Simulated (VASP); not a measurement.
# Pt (Fm-3m) in VASP: notebook

The runs below take Pt through single point, relaxation of cell and atoms, with PBE.

Everything below comes from runs of VASP 6.6.1. Logs are shortened: lines on timing, memory, paths and dates and some standing lists are left out, and cuts for length are marked.

## (1) The cell of the first run

It takes space group Fm-3m (No. 225, cubic). The conventional cell has a = 4.073 Å, b = 4.073 Å, c = 4.073 Å, α = 90.00°, β = 90.00°, γ = 90.00°. Pt (site symmetry m-3m) has 12 Pt at 2.88 Å within 3.8 Å.

## (2) Single point, PBE

INCAR

```
PREC = Accurate
ENCUT = 500
EDIFF = 1E-6
ISMEAR = -1
SIGMA = 1.0
LREAL = False
LASPH = True
NELM = 120
ALGO = Normal
ISIF = 2
LWAVE = False
LCHARG = False
GGA = PE
NBANDS = 11
GGA_COMPAT = False
```

KPOINTS

```
regular mesh
0
Gamma
  17 17 17
```

POSCAR

```
Pt
1.0
    0.0000000000      2.0364633938      2.0364633938
    2.0364633938      0.0000000000      2.0364633938
    2.0364633938      2.0364633938      0.0000000000
Pt
1
Direct
    0.0000000000      0.0000000000      0.0000000000
```

Potentials or basis: VASP PAW PBE potentials, release 64 (Pt).

Started as:

```sh
cat potpaw_PBE.64/Pt/POTCAR > POTCAR
mpirun -np 1 vasp_std > vasp.out
```

OUTCAR:

```text
PREC = Accurate
   ENCUT = 500
   EDIFF = 1E-6
   ISMEAR = -1
   LREAL = False
   LASPH = True
   NELM = 120
   ISIF = 2
   GGA = PE

 ion  position               nearest neighbor table
   1  0.000  0.000  0.000-

  LATTYP: Found a face centered cubic cell.
 ALAT       =     4.0729267876

  Lattice vectors:

 A1 = (   0.0000000000,   2.0364633938,   2.0364633938)
 A2 = (   2.0364633938,   0.0000000000,   2.0364633938)
 A3 = (   2.0364633938,   2.0364633938,   0.0000000000)

Analysis of symmetry for initial positions (statically):
=====================================================================
 Subroutine PRICEL returns:
 Original cell was already a primitive cell.

 Routine SETGRP: Setting up the symmetry group for a
 face centered cubic supercell.

 Subroutine GETGRP returns: Found 48 space group operations
 (whereof 48 operations were pure point group operations)
 out of a pool of 48 trial point group operations.

The static configuration has the point symmetry O_h .

Analysis of symmetry for dynamics (positions and initial velocities):
=====================================================================
 Subroutine PRICEL returns:
 Original cell was already a primitive cell.

 Routine SETGRP: Setting up the symmetry group for a
 face centered cubic supercell.

 Subroutine GETGRP returns: Found 48 space group operations
 (whereof 48 operations were pure point group operations)
 out of a pool of 48 trial point group operations.

The dynamic configuration has the point symmetry O_h .

 Subroutine INISYM returns: Found 48 space group operations
 (whereof 48 operations are pure point group operations),
 and found     1 'primitive' translations

----------------------------------------------------------------------------------------

                                     Primitive cell

  volume of cell :      16.8912

  direct lattice vectors                    reciprocal lattice vectors
     0.000000000  2.036463394  2.036463394    -0.245523687  0.245523687  0.245523687
     2.036463394  0.000000000  2.036463394     0.245523687 -0.245523687  0.245523687
     2.036463394  2.036463394  0.000000000     0.245523687  0.245523687 -0.245523687

  length of vectors
     2.879994151  2.879994151  2.879994151     0.425259500  0.425259500  0.425259500

  position of ions in fractional coordinates (direct lattice)
     0.000000000  0.000000000  0.000000000

  ion indices of the primitive-cell ions
   primitive index   ion index
                 1           1

----------------------------------------------------------------------------------------

 KPOINTS: regular mesh

Automatic generation of k-mesh.
 Grid dimensions read from file:
 generate k-points for:   17   17   17

 Generating k-lattice:

  Cartesian coordinates                     Fractional coordinates (reciprocal lattice)
    -0.014442570  0.014442570  0.014442570     0.058823529  0.000000000  0.000000000
     0.014442570 -0.014442570  0.014442570     0.000000000  0.058823529  0.000000000
     0.014442570  0.014442570 -0.014442570     0.000000000  0.000000000  0.058823529

  Length of vectors
     0.025015265  0.025015265  0.025015265

  Shift w.r.t. Gamma in fractional coordinates (k-lattice)
     0.000000000  0.000000000  0.000000000

 Subroutine IBZKPT returns following result:
 ===========================================

 Found    165 irreducible k-points:

 Following reciprocal coordinates:
            Coordinates               Weight
  0.000000  0.000000  0.000000      1.000000
  0.058824  0.000000  0.000000      8.000000
  0.117647  0.000000  0.000000      8.000000
  0.176471  0.000000  0.000000      8.000000
  0.235294  0.000000  0.000000      8.000000
  0.294118  0.000000  0.000000      8.000000
[... 16 lines left out ...]
 -0.176471  0.058824  0.000000     24.000000
 -0.117647  0.058824  0.000000     24.000000
 [... further k-points ...]
   k-points           NKPTS =    165   k-points in BZ     NKDIM =    165   number of bands    NBANDS=     11
   number of dos      NEDOS =    301   number of ions     NIONS =      1
   total plane-waves  NPLWV =  13824
   dimension x,y,z NGX =    24 NGY =   24 NGZ =   24
   dimension x,y,z NGXF=    48 NGYF=   48 NGZF=   48
   ions per type =               1
   NGX,Y,Z   is equivalent  to a cutoff of  13.85, 13.85, 13.85 a.u.
   NGXF,Y,Z  is equivalent  to a cutoff of  27.71, 27.71, 27.71 a.u.
 SYSTEM =  unknown system
   PREC   = accura    normal or accurate (medium, high low for compatibility)
   ISTART =      0    job   : 0-new  1-cont  2-samecut
   ICHARG =      2    charge: 1-file 2-atom 10-const
   ISPIN  =      1    spin polarized calculation?
   LNONCOLLINEAR =      F non collinear calculations
   LSORBIT =      F    spin-orbit coupling
   LASPH  =      T    aspherical Exc in radial PAW
   ENCUT  =  500.0 eV  36.75 Ry    6.06 a.u.   5.25  5.25  5.25*2*pi/ulx,y,z
   NELM   =    120;   NELMIN=  2; NELMDL= -5     # of ELM steps
   EDIFF  = 0.1E-05   stopping-criterion for ELM
   LREAL  =      F    real-space projection
[... 7 lines left out ...]
   TEBEG  =    0.0;   TEEND  =   0.0 temperature during run
   PSTRESS=    0.0 pullay stress
   NELECT =      10.0000    total number of electrons
   NUPDOWN=      -1.0000    fix difference up-down
   EMIN   =  10.00;   EMAX   =-10.00  energy-range for DOS
   EFERMI =   0.00;   METHOD = LEGACY
   ISMEAR =    -1;   SIGMA  =   1.00  broadening in eV -4-tet -1-fermi 0-gaus
   EFERMI_NEDOS =   21; number of points for ismear=-14 and -15
   IALGO  =     38    algorithm
   IMIX   =      4    mixing-type and parameters
     AMIX     =   0.40;   BMIX     =  1.00
     AMIX_MAG =   1.60;   BMIX_MAG =  1.00
  volume/ion in A,a.u.               =      16.89       113.99
  Fermi-wavevector in a.u.,A,eV,Ry     =   1.374638  2.597688 25.709958  1.889629
  Thomas-Fermi vector in A             =   2.500046
   LORBIT       =      0    0 simple, 1 ext, 2 COOP (PROOUT), +10 PAW based schemes
   GGA     = PE    functional components
   LHFCALC =     F    Hartree Fock is set to
   AEXX    =    0.0000 exact exchange contribution
   IVDW    =     0    specifies the selected vdW correction
   LEPSILON=     F    determine dielectric tensor
   LRPA    =     F    only Hartree local field effects (RPA)
 non-spin polarized calculation
  energy-cutoff  :      500.00
  volume of cell :       16.89
 maximum number of plane-waves:       444
 NGX is ok and might be reduce to    24

 number of electron      10.0000000 magnetization

 Free energy of the ion-electron system (eV)
  ---------------------------------------------------
  ext. energy  EPLUGINS =         0.00000000
  ---------------------------------------------------
  free energy    TOTEN  =        -7.69448474 eV

  energy without entropy =       -4.86610171  energy(sigma->0) =       -6.28029323

 E-fermi :   9.9633     XC(G=0): -12.8269

 val. band max:        9.8753057300   @ k =   0.4706   0.0588   0.0000
 cond. band min:      10.0867098924   @ k =   0.4706   0.1176   0.0588
 fundamental gap:      0.2114041624
 Fermi energy:         9.9632691503

 k-point     1 :       0.0000    0.0000    0.0000
  band No.  band energies     occupation
      1       0.2175      1.99988
      2       6.0674      1.96016
      3       6.0674      1.96016
      4       6.0674      1.96016
      5       7.8300      1.78818
      6       7.8300      1.78818
      7      24.1145      0.00000
      8      28.4220      0.00000
      9      28.4220      0.00000
     10      28.4220      0.00000
     11      33.3620      0.00000

 k-point     2 :       0.0588    0.0000    0.0000
  band No.  band energies     occupation
      1       0.3425      1.99987
      2       6.0173      1.96207
      3       6.1144      1.95828
      4       6.1144      1.95828
      5       7.8058      1.79273
      6       7.8058      1.79273
      7      24.2902      0.00000
      8      27.6867      0.00000
      9      28.5959      0.00000
     10      28.5959      0.00000
     11      34.0837      0.00000

 k-point     3 :       0.1176    0.0000    0.0000
  band No.  band energies     occupation
      1       0.7062      1.99981
      2       5.8908      1.96650
      3       6.2348      1.95307
      4       6.2348      1.95307
      5       7.7581      1.80143
      6       7.7581      1.80143
      7      24.7385      0.00000
      8      26.1763      0.00000
      9      29.0937      0.00000
     10      29.0937      0.00000
     11      34.0977      0.00000

 k-point     4 :       0.1765    0.0000    0.0000
  band No.  band energies     occupation
      1       1.2677      1.99967
      2       5.7593      1.97057
      3       6.3592      1.94702
      4       6.3592      1.94702
      5       7.7653      1.80013
      6       7.7653      1.80013
      7      24.2723      0.00000
      8      25.3788      0.00000
      9      29.8269      0.00000
     10      29.8269      0.00000
     11      32.4849      0.00000
[... 239 lines left out ...]
 k-point    22 :      -0.2353    0.0588    0.0000
  band No.  band energies     occupation
      1       2.2538      1.99910
      2       5.6958      1.97235
      3       6.3780      1.94604
      4       6.4461      1.94234
      5       7.7477      1.80328
      6       8.3582      1.66546
      7      21.6895      0.00002
      8      25.4539      0.00000
      9      28.8914      0.00000
     10      30.8542      0.00000
     11      32.0979      0.00000

 k-point    23 :      -0.1765    0.0588    0.0000
  band No.  band energies     occupation
      1       1.5892      1.99954
      2       5.6518      1.97353
      3       6.4173      1.94394
      4       6.4495      1.94216
      5       7.5501      1.83565
      6       8.0528      1.74215
      7      23.7118      0.00000
      8      25.5456      0.00000
      9      28.8804      0.00000
     10      31.0446      0.00000
     11      31.2570      0.00000

 k-point    24 :      -0.1176    0.0588    0.0000
  band No.  band energies     occupation
      1       0.9808      1.99975
      2       5.7734      1.97016
      3       6.3207      1.94897
      4       6.3450      1.94775
      5       7.5739      1.83203
      6       7.9025      1.77407
      7      25.0109      0.00000
      8      25.6071      0.00000
      9      28.4953      0.00000
     10      29.9600      0.00000
     11      32.9725      0.00000

 [... further k-points ...]

------------------------ aborting loop because EDIFF is reached ----------------------------------------

  FORCE on cell =-STRESS in cart. coord.  units (eV):
  Direction    XX          YY          ZZ          XY          YZ          ZX
  --------------------------------------------------------------------------------------
  -------------------------------------------------------------------------------------
  Total       -0.0400573     -0.0400573     -0.0400573      0.0000000      0.0000000     -0.0000000
  in kB       -3.7995568     -3.7995568     -3.7995568      0.0000000      0.0000000     -0.0000000
  external PRESSURE =      -3.7995568 kB  Pullay stress =       0.0000000 kB

 VOLUME and BASIS-vectors are now :
 -----------------------------------------------------------------------------
  energy-cutoff  :      500.00
  volume of cell :       16.89
      direct lattice vectors                 reciprocal lattice vectors
     0.000000000  2.036463394  2.036463394    -0.245523687  0.245523687  0.245523687
     2.036463394  0.000000000  2.036463394     0.245523687 -0.245523687  0.245523687
     2.036463394  2.036463394  0.000000000     0.245523687  0.245523687 -0.245523687

 POSITION                                       TOTAL-FORCE (eV/Angst)
 -----------------------------------------------------------------------------------
      0.00000      0.00000      0.00000         0.000000      0.000000     -0.000000
 -----------------------------------------------------------------------------------
    total drift:                               -0.000000      0.000000     -0.000000

  FREE ENERGIE OF THE ION-ELECTRON SYSTEM (eV)
  ---------------------------------------------------
  free  energy   TOTEN  =        -7.6944847419 eV

  energy  without entropy=       -4.8661017147  energy(sigma->0) =       -6.28029323
```

Run time: 41 s. Hardware: 1 thread of Intel Xeon 8259CL, shared host; peak memory 0.16 GiB.

What came out:

```
Free energy            : -7.6945 eV
Pressure               : -0.4 GPa
Band gap on the k mesh : zero (bands 5 and 6 overlap by 1.81 eV)
```

Caveat: so wide a smearing shifts energies and pressures; spin-orbit coupling is left out, which moves the levels of the heavy elements.

## (3) Relaxation of cell and atoms, PBE

This run uses another cell than the first one, of 15.33 Å³/atom.

INCAR

```
PREC = Accurate
ENCUT = 500
EDIFF = 1E-7
ISMEAR = -1
SIGMA = 1.0
LREAL = F
LASPH = T
NELM = 120
ALGO = Normal
ISIF = 3
LWAVE = F
LCHARG = F
GGA = PE
IBRION = 2
NSW = 80
EDIFFG = -0.005
GGA_COMPAT = F
NELMIN = 4
```

KPOINTS is that of step 2.

POSCAR

```
Pt
1.0
    0.0000000000      1.9715752000      1.9715752000
    1.9715752000      0.0000000000      1.9715752000
    1.9715752000      1.9715752000      0.0000000000
Pt
1
Direct
    0.0000000000      0.0000000000      0.0000000000
```

Potentials or basis: VASP PAW PBE potentials, release 64 (Pt).

Started as:

```sh
cat potpaw_PBE.64/Pt/POTCAR > POTCAR
mpirun -np 1 vasp_std > vasp.out
```

It took 3.7 min on 1 thread of Intel Xeon 8259CL, shared host; peak memory 0.16 GiB.

Results (log left out):

```yaml
Free_energy: -7.6936 eV
Relaxed_volume: 16.86 Å³/atom
Relaxed_cell: a = 2.878 Å, b = 2.878 Å, c = 2.878 Å, α = 60.00°, β = 60.00°, γ = 60.00°
Space_group_after_relaxing_to_0.1_Å: Fm-3m (No. 225)
Energy_gained_by_relaxing: 88.7 meV/atom
Ionic_steps: 19
Pressure_after_relaxing: 0.0 GPa
Band_gap_on_the_k_mesh: zero (bands 5 and 6 overlap by 1.81 eV)
```

The path:
```csv
step,energy change (eV),largest force (eV/Å),pressure (GPa),volume (Å³)
1,0.0000,0.0000,20.76,15.33
2,0.1279,0.0000,-16.82,20.17
3,-0.0884,0.0000,-0.90,16.95
4,-0.0887,0.0000,-0.18,16.88
5,-0.0887,0.0000,0.13,16.84
6,-0.0887,0.0000,0.13,16.84
7,-0.0887,0.0000,0.13,16.85
8,-0.0887,0.0000,0.13,16.85
9,-0.0887,0.0000,0.13,16.85
10,-0.0887,0.0000,0.13,16.85
11,-0.0887,0.0000,0.13,16.85
12,-0.0887,0.0000,0.13,16.85
13,-0.0887,0.0000,0.13,16.85
14,-0.0887,0.0000,0.12,16.85
15,-0.0887,0.0000,0.12,16.85
16,-0.0887,0.0000,0.11,16.85
17,-0.0887,0.0000,0.09,16.85
18,-0.0887,0.0000,0.05,16.85
19,-0.0887,0.0000,-0.02,16.86
```

Final structure:
```cif
data_structure
_symmetry_space_group_name_H-M 'P 1'
_symmetry_Int_Tables_number 1
_cell_length_a 2.8783
_cell_length_b 2.8783
_cell_length_c 2.8783
_cell_angle_alpha 60.000
_cell_angle_beta 60.000
_cell_angle_gamma 60.000
_cell_volume 16.86
loop_
_atom_site_label
_atom_site_type_symbol
_atom_site_fract_x
_atom_site_fract_y
_atom_site_fract_z
_atom_site_occupancy
Pt1 Pt 0.00000 0.00000 0.00000 1
```

Levels at points of the mesh, in eV from the Fermi level:
```
           k point  band 1  band 2  band 3  band 4  band 5  band 6  band 7  band 8  band 9
(0.00, 0.00, 0.00)   -9.76   -3.90   -3.90   -3.90   -2.14   -2.14   14.15   18.47   18.47
```

Caveat: so wide a smearing shifts energies and pressures; spin-orbit coupling is left out, which moves the levels of the heavy elements.

## (4) Single point, PBE

This run uses another cell than the first one: it holds 16 atoms, not 1.

INCAR

```
ALGO = Normal
EDIFF = 1E-6
ENCUT = 500
GGA = PE
GGA_COMPAT = F
ISIF = 2
ISMEAR = -1
LASPH = T
LCHARG = F
LREAL = F
LWAVE = F
NBANDS = 94
NELM = 120
PREC = Accurate
SIGMA = 1.0
```

KPOINTS

```
k-points
0
Gamma
  3 3 3
```

POSCAR

```
Pt
1.0
   -4.0729267877      4.0729267877      4.0729267877
    4.0729267877     -4.0729267877      4.0729267877
    4.0729267877      4.0729267877     -4.0729267877
Pt
16
Direct
    0.0000000000      0.0000000000      0.0000000000
    0.0000000000      0.2500000000      0.7500000000
    0.0000000000      0.5000000000      0.5000000000
    0.0000000000      0.7500000000      0.2500000000
    0.2500000000      0.0000000000      0.7500000000
    0.2500000000      0.2500000000      0.5000000000
    0.2500000000      0.5000000000      0.2500000000
    0.2500000000      0.7500000000      0.0000000000
    0.5000000000      0.0000000000      0.5000000000
    0.5000000000      0.2500000000      0.2500000000
    0.5000000000      0.5000000000      0.0000000000
    0.5000000000      0.7500000000      0.7500000000
    0.7500000000      0.0000000000      0.2500000000
    0.7500000000      0.2500000000      0.0000000000
    0.7500000000      0.5000000000      0.7500000000
    0.7500000000      0.7500000000      0.5000000000
```

Started as:

```sh
cat potpaw_PBE.64/Pt/POTCAR > POTCAR
mpirun -np 1 vasp_std > vasp.out
```

Run time: 5.4 min. Hardware: 1 thread of Intel Xeon 8259CL, shared host; peak memory 0.41 GiB.

It converged, with:

```
Free energy            : -122.9097 eV
Pressure               : -0.8 GPa
Band gap on the k mesh : zero (bands 80 and 81 overlap by 0.39 eV)
```

Levels at points of the mesh, in eV from the Fermi level:
| k point | band 82 | band 83 | band 84 | band 85 | band 86 | band 87 | band 88 | band 89 | band 90 | band 91 |
| --- | --- | --- | --- | --- | --- | --- | --- | --- | --- | --- |
| (0.00, 0.00, 0.00) | 0.84 | 0.84 | 0.84 | 0.84 | 0.84 | 0.84 | 0.84 | 0.84 | 0.84 | 0.84 |

Caveat: the k points lie up to 0.36 Å⁻¹ apart; the highest band isn't always empty, so the run may have too few bands; so wide a smearing shifts energies and pressures; spin-orbit coupling is left out, which moves the levels of the heavy elements.

## (5) Summary

```csv
task,cell,k mesh,gap on the mesh (eV),pressure (GPa)
single point,"a = 2.880 Å, angles 60.0°, 1 atom, atomic positions A",17 × 17 × 17,none,-0.4
relaxation of cell and atoms,"relaxed from a = 2.788 Å, angles 60.0°, 1 atom, atomic positions A",17 × 17 × 17,none,0.0
single point,"a = 7.055 Å, angles 109.5°, 16 atoms, atomic positions B",3 × 3 × 3,none,-0.8
```

Alike in all rows: level PBE; potentials or basis VASP PAW PBE potentials, release 64 (Pt); no spin polarisation; cutoff (eV) 500; smearing fermi-dirac 1 eV.

Caveats: some runs use coarse meshes; so wide a smearing shifts energies and pressures; spin-orbit coupling is left out, which moves the levels of the heavy elements; the highest band isn't always empty, so the run may have too few bands (at least some runs).

Absolute energies hang on the potentials; compare differences alone.

The gap in the log of VASP goes by the Fermi energy; the results here count the filled bands.

Checking the settings:

The output of one of the VASP runs behind these results (Pt, PBE, 3×3×3 mesh) holds a warning:

```
Your highest band is occupied at some k-points! Unless you are
performing a calculation for an insulator or semiconductor, without
unoccupied bands, you have included TOO FEW BANDS!! Please increase
the parameter NBANDS in file INCAR to ensure that the highest band
is unoccupied at all k-points. It is always recommended to include
a few unoccupied bands to accelerate the convergence of
molecular-dynamics runs (even for insulators or semiconductors),
since the presence of unoccupied bands improves wavefunction
prediction and helps to suppress 'band-crossings'.
```

With 94 bands the highest one wasn't always empty. A run without an empty band can't tell whether further states should be occupied, and if they should, its results are off.

The run was repeated with this line in the INCAR, all else as before:

```
NBANDS = 132
```

The warning no longer appears.

|  | first run | second run |
| --- | --- | --- |
| energy per atom, σ → 0 (eV) | -6.3021 | -6.2794 |
| pressure (GPa) | -0.81 | -0.38 |

With the change the energy per atom rises by 0.0227 eV and the pressure rises by 0.43 GPa. As far as this setting goes, the second run's values are the better ones. The other settings and the input cell are as before, and weren't tested.

Both runs used VASP 6.6.1, the later one in a build with local bug fixes that don't change this comparison. The second took 113 s on one core of an Intel Xeon 6975P-C, on a shared host.
